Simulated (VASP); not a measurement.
# SiF4 on Si(100), buckled dimers, part 2 of 10

Wanted: the adsorption energy and geometry of SiF4 on Si(100), buckled dimers. The molecule starts over a lower dimer atom site, upright.

VASP 6.6.1, plane waves and PAW; the level of theory is named at each step.

So far: The starting structure; Relaxing the slab.

### 2. Relaxing the slab (continued)

Level of this step: PBE with D3(BJ); plane waves and PAW (Si, H) (VASP).

The steps of the relaxation:

| step | energy less that of the first step (eV) | largest force (eV/Å) |
| --- | --- | --- |
| 1 | 0.0000 | 1.3257 |
| 2 | -0.4049 | 0.9890 |
| 3 | -0.8094 | 0.7217 |
| 4 | -0.8352 | 0.6650 |
| 5 | -0.8383 | 0.6789 |
| 6 | -0.9554 | 0.4095 |
| 7 | -0.9859 | 0.4784 |
| 8 | -1.0489 | 0.2996 |
| 9 | -1.0592 | 0.3111 |
| 10 | -1.0818 | 0.1501 |
| 11 | -1.0876 | 0.1401 |
| 12 | -1.0950 | 0.1182 |
| 13 | -1.0953 | 0.1308 |
| 14 | -1.1001 | 0.0733 |
| 15 | -1.1005 | 0.0893 |
| 16 | -1.1028 | 0.0481 |
| 17 | -1.1031 | 0.0477 |
| 18 | -1.1032 | 0.0565 |
| 19 | -1.1046 | 0.0339 |
| 20 | -1.1046 | 0.0348 |
| 21 | -1.1048 | 0.0293 |

The atoms that moved most (Å):

| atom | dx | dy | dz | length |
| --- | --- | --- | --- | --- |
| Si23 | 0.000 | -0.228 | -0.201 | 0.304 |
| Si22 | 0.000 | 0.228 | -0.201 | 0.304 |
| Si21 | 0.000 | -0.127 | -0.177 | 0.218 |
| Si24 | 0.000 | 0.127 | -0.177 | 0.218 |
| Si20 | 0.115 | -0.092 | 0.019 | 0.148 |
| Si19 | -0.115 | -0.092 | 0.019 | 0.148 |
| Si17 | 0.115 | 0.092 | 0.019 | 0.148 |
| Si18 | -0.115 | 0.092 | 0.019 | 0.148 |

Final coordinates:

```
Si H
1.0
     7.70746    0.00000    0.00000
     0.00000    7.70746    0.00000
     0.00000    0.00000   27.32331
Si H
24 8
Cartesian
  0.0000 0.0000 8.5028
  3.8537 0.0000 8.5028
  0.0000 3.8537 8.5028
  3.8537 3.8537 8.5028
  1.9269 0.0000 9.8653
  5.7806 0.0000 9.8653
  1.9269 3.8537 9.8653
  5.7806 3.8537 9.8653
  1.9269 1.9193 11.1485
  5.7806 1.9344 11.1485
  1.9269 5.7721 11.2914
  5.7806 5.7891 11.2914
  0.0000 1.9269 12.4587
  3.8537 1.9269 12.4587
  0.0000 5.7806 12.6981
  3.8537 5.7806 12.6981
  0.1145 0.0925 13.9719
  3.7392 0.0925 13.9719
  -0.1145 3.7613 13.9719
  3.9683 3.7613 13.9719
  1.9269 0.6226 15.4388
  5.7806 0.9784 14.7145
  1.9269 2.8753 14.7145
  5.7806 3.2312 15.4388
  0.0000 1.1026 7.5000
  0.0000 6.6049 7.5000
  3.8537 1.1026 7.5000
  3.8537 6.6049 7.5000
  0.0000 4.9563 7.5000
  0.0000 2.7511 7.5000
  3.8537 4.9563 7.5000
  3.8537 2.7511 7.5000
```

Numbers from this step:

```yaml
electronic_cycles: 170
electrons: 104
free_energy_toten: -156.7568 eV
fermi_energy: -1.726 eV
metallic: no
dipole_moment: 0, 0, 0.02821 e·Å
gap_on_the_k_mesh: 0.2337 eV
least_direct_gap_on_the_k_mesh: 0.4809 eV
```

The run ended after 21 ionic steps, 1.105 eV below its first step, once the forces on the free atoms met EDIFFG = -0.03.

VASP counts the dipole in electrons times Å, so a positive number points the physical dipole along −c.

### 3. Potential and states of the slab

A static run writes the electrostatic potential without exchange and correlation (LVHAR), which is flat in the vacuum and gives the level to count from. The dipole correction cancels the field that unlike faces would set up across the vacuum.

INCAR reads:

```
SYSTEM = Si3H
PREC = Normal
ENCUT = 400
EDIFF = 1E-06
NELM = 120
ISMEAR = 0
SIGMA = 0.05
LREAL = Auto
ALGO = Fast
GGA = PE
IVDW = 12
NBANDS = 80
LORBIT = 11
LWAVE = .FALSE.
LCHARG = .TRUE.
LASPH = .TRUE.
IDIPOL = 3
LDIPOL = .TRUE.
DIPOL = 0.5 0.5 0.394
LVHAR = .TRUE.
LVACPOTAV = .TRUE.
LELF = .TRUE.
NEDOS = 1500
```

POSCAR reads:

```
Si3H
1.0
    7.7074639149      0.0000000000      0.0000000000
    0.0000000000      7.7074639149      0.0000000000
    0.0000000000      0.0000000000     27.3233051593
Si H
24 8
Direct
    0.0000000000      0.0000000000      0.3111911200
    0.5000000000      0.0000000000      0.3111911200
    0.0000000000      0.5000000000      0.3111911200
    0.5000000000      0.5000000000      0.3111911200
    0.2500000000      0.0000000000      0.3610569800
    0.7500000000      0.0000000000      0.3610569800
    0.2500000000      0.5000000000      0.3610569800
    0.7500000000      0.5000000000      0.3610569800
    0.2500000000      0.2490211868      0.4080220342
    0.7500000000      0.2509788132      0.4080220342
    0.2500000000      0.7488965393      0.4132505374
    0.7500000000      0.7511034607      0.4132505374
    0.0000000000      0.2500000000      0.4559729492
    0.5000000000      0.2500000000      0.4559729492
    0.0000000000      0.7500000000      0.4647343275
    0.5000000000      0.7500000000      0.4647343275
    0.0148587453      0.0119988494      0.5113531769
    0.4851412547      0.0119988494      0.5113531769
    0.9851412547      0.4880011506      0.5113531769
    0.5148587453      0.4880011506      0.5113531769
    0.2500000000      0.0807744540      0.5650403260
    0.7500000000      0.1269464222      0.5385326562
    0.2500000000      0.3730535778      0.5385326562
    0.7500000000      0.4192255460      0.5650403260
    0.0000000000      0.1430561400      0.2744909500
    0.0000000000      0.8569438600      0.2744909500
    0.5000000000      0.1430561400      0.2744909500
    0.5000000000      0.8569438600      0.2744909500
    0.0000000000      0.6430561400      0.2744909500
    0.0000000000      0.3569438600      0.2744909500
    0.5000000000      0.6430561400      0.2744909500
    0.5000000000      0.3569438600      0.2744909500
```

KPOINTS reads:

```
Automatic mesh
0
Gamma
3 3 1
0 0 0
```

The projector-augmented-wave data sets are Si and H (PBE family, release 64).

On the command line:

```console
> mpirun -np 8 vasp_std
```

Log:

```text
[banner, memory and clock lines left out]
running    8 mpi-ranks, on    1 nodes
 distrk:  each k-point on    8 cores,    1 groups
 distr:  one band on    1 cores,    8 groups

 POSCAR found type information on POSCAR SiH
 POSCAR found :  2 types and      32 ions
|                                                                             |
|           W    W    AA    RRRRR   N    N  II  N    N   GGGG   !!!           |
|           W    W   A  A   R    R  NN   N  II  NN   N  G    G  !!!           |
|           W    W  A    A  R    R  N N  N  II  N N  N  G       !!!           |
|           W WW W  AAAAAA  RRRRR   N  N N  II  N  N N  G  GGG   !            |
|           WW  WW  A    A  R   R   N   NN  II  N   NN  G    G                |
|           W    W  A    A  R    R  N    N  II  N    N   GGGG   !!!           |
|                                                                             |
|     For optimal performance we recommend to set                             |
|       NCORE = 2 up to number-of-cores-per-socket                            |
|     NCORE specifies how many cores store one orbital (NPAR=cpu/NCORE).      |
|     This setting can greatly improve the performance of VASP for DFT.       |
|     The default, NCORE=1 might be grossly inefficient on modern             |
|     multi-core architectures or massively parallel machines. Do your [...]  |
|     Unfortunately you need to use the default for GW and RPA                |
|     calculations (for HF NCORE is supported but not extensively tested      |
|     yet).                                                                   |
|                                                                             |

 LDA part: xc-table for (Slater+PW92), standard interpolation
 POSCAR, INCAR and KPOINTS ok, starting setup
 FFT: planning ... GRIDC
 FFT: planning ... GRID_SOFT
 FFT: planning ... GRID
 WAVECAR not read
 entering main loop
       N       E                     dE             d eps       ncg     rms          rms(c)
DAV:   1     0.466842740837E+03    0.46684E+03   -0.28067E+04   640   0.754E+02
DAV:   2    -0.995523529780E+02   -0.56640E+03   -0.54508E+03   928   0.163E+02
DAV:   3    -0.154155316486E+03   -0.54603E+02   -0.53849E+02   760   0.505E+01
[... 14 lines left out ...]
RMM:  18    -0.150539598353E+03   -0.22225E-03   -0.14328E-05   743   0.828E-03    0.329E-03
RMM:  19    -0.150539774651E+03   -0.17630E-03   -0.13554E-05   757   0.669E-03    0.114E-03
RMM:  20    -0.150539811268E+03   -0.36617E-04   -0.38181E-06   660   0.383E-03    0.104E-03
RMM:  21    -0.150539834778E+03   -0.23510E-04   -0.14058E-06   629   0.237E-03    0.527E-04
RMM:  22    -0.150539847433E+03   -0.12655E-04   -0.58384E-07   574   0.154E-03    0.411E-04
RMM:  23    -0.150539854707E+03   -0.72743E-05   -0.37536E-07   529   0.113E-03    0.274E-04
RMM:  24    -0.150539858276E+03   -0.35687E-05   -0.14918E-07   407   0.840E-04    0.134E-04
RMM:  25    -0.150539859167E+03   -0.89120E-06   -0.35878E-08   284   0.666E-04
|                                                                             |
|           W    W    AA    RRRRR   N    N  II  N    N   GGGG   !!!           |
|           W    W   A  A   R    R  NN   N  II  NN   N  G    G  !!!           |
|           W    W  A    A  R    R  N N  N  II  N N  N  G       !!!           |
|           W WW W  AAAAAA  RRRRR   N  N N  II  N  N N  G  GGG   !            |
|           WW  WW  A    A  R   R   N   NN  II  N   NN  G    G                |
|           W    W  A    A  R    R  N    N  II  N    N   GGGG   !!!           |
|                                                                             |
|     Did not find any points to average over, which means that no vacuum     |
|     field-free region was found. Please increase the size of  your cell     |
|     in the dimension of the dipole correction to obtain accurate            |
|     workfunction values.                                                    |
|                                                                             |

   1 F= -.15675677E+03 E0= -.15675674E+03  d E =-.542067E-04
```

Elapsed: 67 s, on 8 MPI ranks of AMD EPYC 7R43, shared host; peak memory 1.9 GiB.

Parts of OUTCAR (step 3):

```text
 Found      4 irreducible k-points:

   NELECT =     104.0000    total number of electrons

 dipolmoment           0.000000      0.000000      0.025984 electrons x Angstroem

 E-fermi :  -1.7262

 k-point     1 :       0.0000    0.0000    0.0000
  band No.  band energies     occupation
    ...
     48      -2.4912      2.00000
     49      -2.3846      2.00000
     50      -2.3492      2.00000
     51      -2.1155      2.00000
     52      -2.0967      2.00000
     53      -1.6167      0.00194
     54      -0.7747      0.00000
     55      -0.6909      0.00000
     56      -0.6102      0.00000
     57      -0.3845      0.00000
    ...

 k-point     2 :       0.3333    0.0000    0.0000
  band No.  band energies     occupation
    ...
     48      -2.8241      2.00000
     49      -2.4683      2.00000
     50      -2.3986      2.00000
     51      -2.2799      2.00000
     52      -1.9354      2.00000
     53      -0.9911      0.00000
     54      -0.8473      0.00000
     55      -0.1901      0.00000
     56      -0.0046      0.00000
     57       0.2101      0.00000
    ...

 Edisp (eV)   -6.21691

  Total      -4.24609     5.42229    -5.27037     0.00000     0.00000     0.00000
  in kB      -4.19125     5.35226    -5.20230     0.00000     0.00000     0.00000
  external pressure =       -1.35 kB  Pullay stress =        0.00 kB

 POSITION                                       TOTAL-FORCE (eV/Angst)
 -----------------------------------------------------------------------------------
      0.00000      0.00000      8.50277         0.002702     -0.157974     -0.313704
      3.85373      0.00000      8.50277        -0.002702     -0.157974     -0.313704
      0.00000      3.85373      8.50277        -0.002702      0.157974     -0.313704
      3.85373      3.85373      8.50277         0.002702      0.157974     -0.313704
      1.92687      0.00000      9.86527         0.000000     -0.445716     -0.314477
      5.78060      0.00000      9.86527         0.000000     -0.308703     -0.300573
      1.92687      3.85373      9.86527         0.000000      0.308703     -0.300573
      5.78060      3.85373      9.86527         0.000000      0.445716     -0.314477
      1.92687      1.91932     11.14851         0.000000     -0.025955     -0.008064
      5.78060      1.93441     11.14851         0.000000      0.025955     -0.008064
      1.92687      5.77209     11.29137         0.000000      0.000901     -0.018154
      5.78060      5.78910     11.29137         0.000000     -0.000901     -0.018154
      0.00000      1.92687     12.45869         0.000000     -0.000000      0.017441
      3.85373      1.92687     12.45869         0.000000     -0.000000      0.017441
      0.00000      5.78060     12.69808         0.000000     -0.000000      0.009359
      3.85373      5.78060     12.69808         0.000000     -0.000000      0.009359
      0.11452      0.09248     13.97186         0.006322     -0.002143     -0.019908
      3.73921      0.09248     13.97186        -0.006322     -0.002143     -0.019908
      7.59294      3.76125     13.97186        -0.006322      0.002143     -0.019908
      3.96826      3.76125     13.97186         0.006322      0.002143     -0.019908
      1.92687      0.62257     15.43877         0.000000      0.004748      0.002974
      5.78060      0.97843     14.71449         0.000000     -0.001665     -0.003191
      1.92687      2.87530     14.71449         0.000000      0.001665     -0.003191
      5.78060      3.23117     15.43877         0.000000     -0.004748      0.002974
      0.00000      1.10260      7.50000         0.005249      0.112344      0.337342
      0.00000      6.60486      7.50000        -0.011469     -0.092362      0.303612
      3.85373      1.10260      7.50000        -0.005249      0.112344      0.337342
      3.85373      6.60486      7.50000         0.011469     -0.092362      0.303612
      0.00000      4.95633      7.50000         0.011469      0.092362      0.303612
      0.00000      2.75113      7.50000        -0.005249     -0.112344      0.337342
      3.85373      4.95633      7.50000        -0.011469      0.092362      0.303612
      3.85373      2.75113      7.50000         0.005249     -0.112344      0.337342
 -----------------------------------------------------------------------------------
    total drift:                                0.000000      0.000000     -0.025836

  FREE ENERGIE OF THE ION-ELECTRON SYSTEM (eV)
  ---------------------------------------------------
  free  energy   TOTEN  =      -156.7567674459 eV

  energy  without entropy=     -156.7567132391  energy(sigma->0) =     -156.75674034

 vacuum level on the upper side and lower side of the slab         3.289         3.209

 total charge
# of ion       s       p       d       tot
------------------------------------------
    1        0.744   0.996   0.000   1.740
    2        0.744   0.996   0.000   1.740
    3        0.744   0.996   0.000   1.740
    4        0.744   0.996   0.000   1.740
    5        0.745   0.949   0.000   1.694
    6        0.745   0.948   0.000   1.693
    7        0.745   0.948   0.000   1.693
    8        0.745   0.949   0.000   1.694
    9        0.754   0.968   0.000   1.721
   10        0.754   0.968   0.000   1.721
   11        0.749   0.907   0.000   1.657
   12        0.749   0.907   0.000   1.657
   13        0.763   0.918   0.000   1.681
   14        0.763   0.918   0.000   1.681
   15        0.749   0.904   0.000   1.653
   16        0.749   0.904   0.000   1.653
   17        0.757   0.904   0.000   1.661
   18        0.757   0.904   0.000   1.661
   19        0.757   0.904   0.000   1.661
   20        0.757   0.904   0.000   1.661
   21        0.824   0.811   0.000   1.635
   22        0.812   0.813   0.000   1.625
   23        0.812   0.813   0.000   1.625
   24        0.824   0.811   0.000   1.635
   25        0.569   0.016   0.000   0.585
   26        0.570   0.016   0.000   0.586
   27        0.569   0.016   0.000   0.585
   28        0.570   0.016   0.000   0.586
   29        0.570   0.016   0.000   0.586
   30        0.569   0.016   0.000   0.585
   31        0.570   0.016   0.000   0.586
   32        0.569   0.016   0.000   0.585
--------------------------------------------------
tot         22.846  22.163   0.000  45.009

[... 8 parts as in an earlier step ...]

[... 4 further parts left out ...]
```

This step gave:

```
electronic cycles                                 : 25
dipole moment                                     : 0, 0, 0.02598 e·Å
vacuum levels                                     : 3.289, 3.209 eV
ionisation potentials of the upper and lower face : 5.139, 5.059 eV
electron affinities of the upper and lower face   : 4.906, 4.826 eV
gap on the k-mesh                                 : 0.2329 eV
least direct gap on the k-mesh                    : 0.4800 eV
```

The density of states has structure finer than the step of the table below, so its rows give means over 0.5 eV, whole bins alone (the curve runs from -12.0 to 5.46 eV). Peaks (eV: height): total -2.25: 28.9, 3.32: 30.5, 3.68: 31.5, 4.45: 27.3; Si s -10.31: 6.24, -9.30: 8.95, -8.71: 6.48, -8.59: 7.88; Si p -2.25: 8.55, -1.89: 7.97, -1.72: 8.65, -0.95: 8.35; H s -4.80: 1.89, -4.15: 1.64, -3.91: 1.85, -2.25: 2.35.

Means over bins of 0.059 eV. The density of states by energy, zero at the valence-band top; means over each step; values in states/eV/cell:

| energy (eV) | total | Si s | Si p | H s |
| --- | --- | --- | --- | --- |
| -11.5 | 1.55 | 0.648 | 0.0197 | 0.00306 |
| -11.0 | 2.46 | 1.02 | 0.0453 | 0.00466 |
| -10.5 | 6.11 | 2.49 | 0.167 | 0.0540 |
| -10.0 | 3.39 | 1.40 | 0.0866 | 0.0498 |
| -9.5 | 10.7 | 4.44 | 0.390 | 0.151 |
| -9.0 | 4.43 | 1.81 | 0.167 | 0.147 |
| -8.5 | 13.3 | 5.25 | 0.624 | 0.547 |
| -8.0 | 7.00 | 2.74 | 0.367 | 0.370 |
| -7.5 | 4.59 | 1.78 | 0.350 | 0.124 |
| -7.0 | 5.14 | 1.75 | 0.470 | 0.293 |
| -6.5 | 6.76 | 2.18 | 0.769 | 0.336 |
| -6.0 | 10.0 | 2.82 | 1.48 | 0.301 |
| -5.5 | 7.06 | 1.89 | 1.07 | 0.303 |
| -5.0 | 5.46 | 1.00 | 0.892 | 0.558 |
| -4.5 | 7.21 | 1.33 | 1.28 | 0.593 |
| -4.0 | 7.91 | 0.522 | 1.69 | 1.15 |
| -3.5 | 13.4 | 0.951 | 3.66 | 0.457 |
| -3.0 | 14.7 | 0.644 | 4.39 | 0.492 |
| -2.5 | 16.4 | 0.507 | 5.19 | 0.902 |
| -2.0 | 19.0 | 0.518 | 6.32 | 0.902 |
| -1.5 | 17.9 | 0.315 | 6.21 | 0.901 |
| -1.0 | 11.1 | 0.157 | 4.12 | 0.310 |
| -0.5 | 8.46 | 0.274 | 2.90 | 0.189 |
| 0.0 | 5.32 | 0.334 | 1.66 | 0.0235 |
| 0.5 | 1.06 | 0.107 | 0.208 | 0.00128 |
| 1.0 | 7.10 | 0.414 | 1.75 | 0.0358 |
| 1.5 | 2.77 | 0.252 | 0.395 | 0.0102 |
| 2.0 | 11.6 | 1.31 | 1.53 | 0.183 |
| 2.5 | 13.9 | 1.39 | 2.06 | 0.168 |
| 3.0 | 17.0 | 1.64 | 2.70 | 0.171 |
| 3.5 | 21.3 | 1.42 | 3.64 | 0.251 |
| 4.0 | 18.1 | 0.929 | 3.27 | 0.161 |
| 4.5 | 19.2 | 1.28 | 3.34 | 0.163 |
| 5.0 | 0.141 | 0.0114 | 0.0266 | 6.7e-4 |

The planar average of the electrostatic potential oscillates, so the rows of the table below give means over windows of 1.37 Å about each position, cut where the curve ends. Its maxima inside the range that stand out by 2 % of the span (Å: eV): 9.2: -3.11, 10.5: -3.34, 11.9: -3.50, 13.3: -3.24. Its minima: 8.6: -7.15, 9.9: -7.75, 11.2: -7.67, 12.6: -7.41, 14.1: -9.13.

Zero at the Fermi level. The planar average of the electrostatic potential by height; means over each step:

| height (Å) | planar average of the electrostatic potential (eV) |
| --- | --- |
| 0.69 | 4.94 |
| 2.06 | 4.94 |
| 3.43 | 4.94 |
| 4.79 | 4.93 |
| 6.17 | 4.77 |
| 7.54 | 0.681 |
| 8.91 | -5.28 |
| 10.28 | -5.67 |
| 11.65 | -5.66 |
| 13.02 | -5.50 |
| 14.39 | -7.32 |
| 15.76 | -0.648 |
| 17.12 | 4.66 |
| 18.50 | 5.00 |
| 19.86 | 5.01 |
| 21.23 | 5.01 |
| 22.61 | 5.01 |
| 23.98 | 5.00 |
| 25.35 | 4.94 |
| 26.71 | 4.94 |

Density of states in the PAW spheres, an atom over height of the layer and energy from the Fermi level.

Ten even steps from '_' (0.000 states/eV) to '@' (0.436 states/eV), each cell a mean:
```
________________..__
__________..__..::==
__....--..==..::++@@
__..--::......::--==
..::--++++--++==++++
::++++++++++****++++
::%%##==++**++**==++
--######%%++**++--==
..++**++**==++====::
..==**++++========--
..--==++==++====----
::++----::------::::
::==..____..........
..::......::::--==--
..::__--..::..::::::
....::::--..::----::
__..==--==::--::----
__--++==--++--==--::
..--==--------......
__::::....::==..::--
__..::..::..........
__==....--==::::==--
```
Columns: height of the layer (Å) from 7.5 to 15.4 (not evenly spaced); rows upwards: energy from the Fermi level (eV) from -7.9 to 0.5.

Force (size) by element, in eV/Å:

| element | atoms | mean | spread (r.m.s.) | least | largest |
| --- | --- | --- | --- | --- | --- |
| Si | 24 | 0.150 | 0.196 | 0.004 | 0.545 |
| H | 8 | 0.337 | 0.019 | 0.318 | 0.356 |

The atoms with the largest values:

| atom | x, y, z (Å) | force (eV/Å) |
| --- | --- | --- |
| Si8 | 5.78, 3.85, 9.87 | 0.000, 0.446, -0.314 |
| Si5 | 1.93, 0.00, 9.87 | 0.000, -0.446, -0.314 |
| Si7 | 1.93, 3.85, 9.87 | 0.000, 0.309, -0.301 |
| Si6 | 5.78, 0.00, 9.87 | 0.000, -0.309, -0.301 |
| H25 | 0.00, 1.10, 7.50 | 0.005, 0.112, 0.337 |
| H27 | 3.85, 1.10, 7.50 | -0.005, 0.112, 0.337 |
| H32 | 3.85, 2.75, 7.50 | 0.005, -0.112, 0.337 |
| H30 | 0.00, 2.75, 7.50 | -0.005, -0.112, 0.337 |

### A fault in the set-up: too few bands for the density of states

The density-of-states run of Si3H at PBE with D3(BJ) has 80 bands, 28 more than its electrons fill. That is enough for the energy, but a density of states only holds the bands that were computed. Where they run out the curve falls to zero, though the cell has states there, and VASP doesn't warn of that.

Below, "first run" is the density-of-states run of Si3H at PBE with D3(BJ). The reruns have more bands, on the first run's k mesh, so they test the bands alone. Changes from the first run's INCAR to the rerun's:

```diff
-NBANDS = 80
+NBANDS = 136
```

Started by `mpirun -np 8 vasp_std`, the last run ends with:

```text
RMM:  23    -0.150539856691E+03   -0.50372E-05   -0.78952E-08  1260   0.453E-04    0.133E-04
RMM:  24    -0.150539858933E+03   -0.22421E-05   -0.24792E-08  1132   0.333E-04    0.940E-05
RMM:  25    -0.150539859451E+03   -0.51767E-06   -0.55403E-09  1060   0.286E-04
```

The runs side by side (densities are for the whole cell, with energies counted from the valence-band top):

| run | bands | mean density of states from 3 to 4 eV (states/eV) | mean density of states from 4 to 5 eV (states/eV) | mean density of states from 5 to 6 eV (states/eV) | wall time |
| --- | --- | --- | --- | --- | --- |
| first run | 80 | 19.0 | 14.4 | 0.0 | 67 s on 8 ranks |
| the same again | 80 | 19.0 | 14.4 | 0.0 | 40 s on 8 ranks |
| test | 112 | 19.1 | 20.7 | 22.2 | 58 s on 8 ranks |
| rerun | 136 | 19.1 | 20.7 | 22.2 | 78 s on 8 ranks |

The last two rows agree within 0.1 states/eV, so the tabulated values have converged to about that. The first run was on 8 MPI ranks of AMD EPYC 7R43 (Zen 3), shared host. The later ones used another build of VASP 6.6.1, on AMD EPYC (Zen 4) in virtual machines on shared hosts.

The mean density of states from 4 to 5 eV goes from 14.4 to 20.7 states/eV (+43.6 %) and the mean density of states from 5 to 6 eV goes from 0.0 to 22.2 states/eV. The first run has enough bands up to roughly 4.5 eV. By 6 eV it lacks about 28 states of the cell, so its fall at the top, and any peak or share read in that range, come from the number of bands.

(Continued in part 3 of 10.)

[Lines on the potential files, build, host, timing and source positions are cut from VASP's logs without a mark.]

[Logs are printed without paths, hosts, clocks, repeated set-up lines and the standing remarks that a program may print on its own settings, such as how far it seeks lower states.]

[Hosts, paths, dates, database ids (printed as entryN), source tags and the programs' standing remarks are cut or masked in the printed files.]

[Runs that stopped without an error message from VASP are left out.]

[In band tables of VASP the shares of atoms and orbitals are scaled to a sum of 1 inside the atoms' spheres.]
